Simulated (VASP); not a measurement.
Set up this calculation in VASP 6.6.1, as the native input.

```yaml
Task: single point
Functional: PBE
Potentials_or_basis: VASP PAW PBE potentials, release 64 (Ba_sv, O, Al, Na_sv)
Cutoff: 970 eV
k_mesh: 1 × 1 × 1
Occupations: fermi-dirac, width 0.293 eV
Spin: no spin polarisation
Dipole_correction: no
Further_INCAR_settings: LREAL = Auto; ALGO = Normal; EDIFF = 1e-06; NBANDS = 92; ISYM = 0
```

The structure of Ba5Na4Al2O10 lies in POSCAR:

```
Ba5Na4Al2O10
1.0
    6.9327090000     -0.0765500000      0.0671430000
   -0.0765500000      7.2143380000     -0.0554530000
    0.0671430000     -0.0554530000      6.7389310000
Ba O Al Na
5 10 2 4
Direct
    0.6150933033     -0.0413476027      0.1733905484
    0.3546791975      0.6722453053      0.9091150798
    0.8163477450      0.7745997402      0.8073850055
    0.3258506139      0.1505590880      0.7145021021
    0.8614211536      0.2229173349      0.6334411251
    1.1200166134      0.3426969221      0.2956405544
    0.5525827183      0.4785866686      0.8016118588
    0.0717183295      0.6399719672      0.5750643510
    0.4061409664      0.7152554340      0.2996838129
    0.0734362523      0.9704577132      0.4045301935
    0.5304947298      0.9018357732      0.7362039308
    0.5929434447      0.2221334523      0.4180474566
    0.3565404791      0.0765576794      0.1090076684
    0.0104406703      0.6499732441      0.1174407259
   -0.0240887723      0.0750859386      0.9380617093
    0.1024317535      0.0878576163      0.2023585630
    0.1566876275      0.7176828051      0.3603933899
    0.8638626099      0.5587173030      0.3776673516
    0.0270212727      0.4253587004      0.9233216851
    0.5409699234      0.3793132959      1.1522925100
    0.4669610177      0.5037985114      0.5046233557
```

One way to write it, as run:

INCAR

```
SYSTEM = Ba5Na4Al2O10
ALGO = Normal ; EDIFF = 1E-6
ENCUT = 970 ; GGA = PE
GGA_COMPAT = .FALSE. ; ISIF = 2
ISMEAR = -1 ; ISYM = 0
LASPH = .TRUE. ; LCHARG = .FALSE.
LREAL = Auto ; LWAVE = .FALSE.
NBANDS = 92 ; NELM = 120
PREC = Accurate ; SIGMA = 0.293
```

KPOINTS

```
k-points
0
G
  1 1 1
  0 0 0
```

Potentials or basis: VASP PAW PBE potentials, release 64 (Ba_sv, O, Al, Na_sv).

Command:

```console
$ cat potpaw_PBE.64/Ba_sv/POTCAR potpaw_PBE.64/O/POTCAR potpaw_PBE.64/Al/POTCAR potpaw_PBE.64/Na_sv/POTCAR > POTCAR
$ mpirun -np 1 vasp_gam > vasp.out
```

It gave:

```json
{
  "Pressure": "13.5 GPa",
  "Largest force": "6.960 eV/Å"
}
```

Caveat: the k points lie up to 0.93 Å⁻¹ apart; the atoms stand as in a frame of molecular dynamics.

Run time: 2 min on 1 thread of AMD EPYC 9R45 96-Core Processor (Zen 5) (shared host), peak memory 0.73 GiB.

A second look at the settings:

There is a fault in the input of the VASP run above. LREAL = Auto evaluates the projectors on a real-space grid. That approximation is meant to save time in large cells, and LREAL = .FALSE. avoids its error.

The run was repeated with this line in the INCAR, and nothing else changed:

```
LREAL = .FALSE.
```

|  | first run | second run |
| --- | --- | --- |
| pressure (GPa) | 13.54 | 13.65 |
| largest force on an atom (eV/Å) | 6.960 | 6.965 |

Here the values hardly move, which could only be known by checking.

Both runs used VASP 6.6.1, the later one in a build with local bug fixes that don't change this comparison. The second took 120 s on one core of an Intel Xeon Platinum 8259CL, on a shared host.
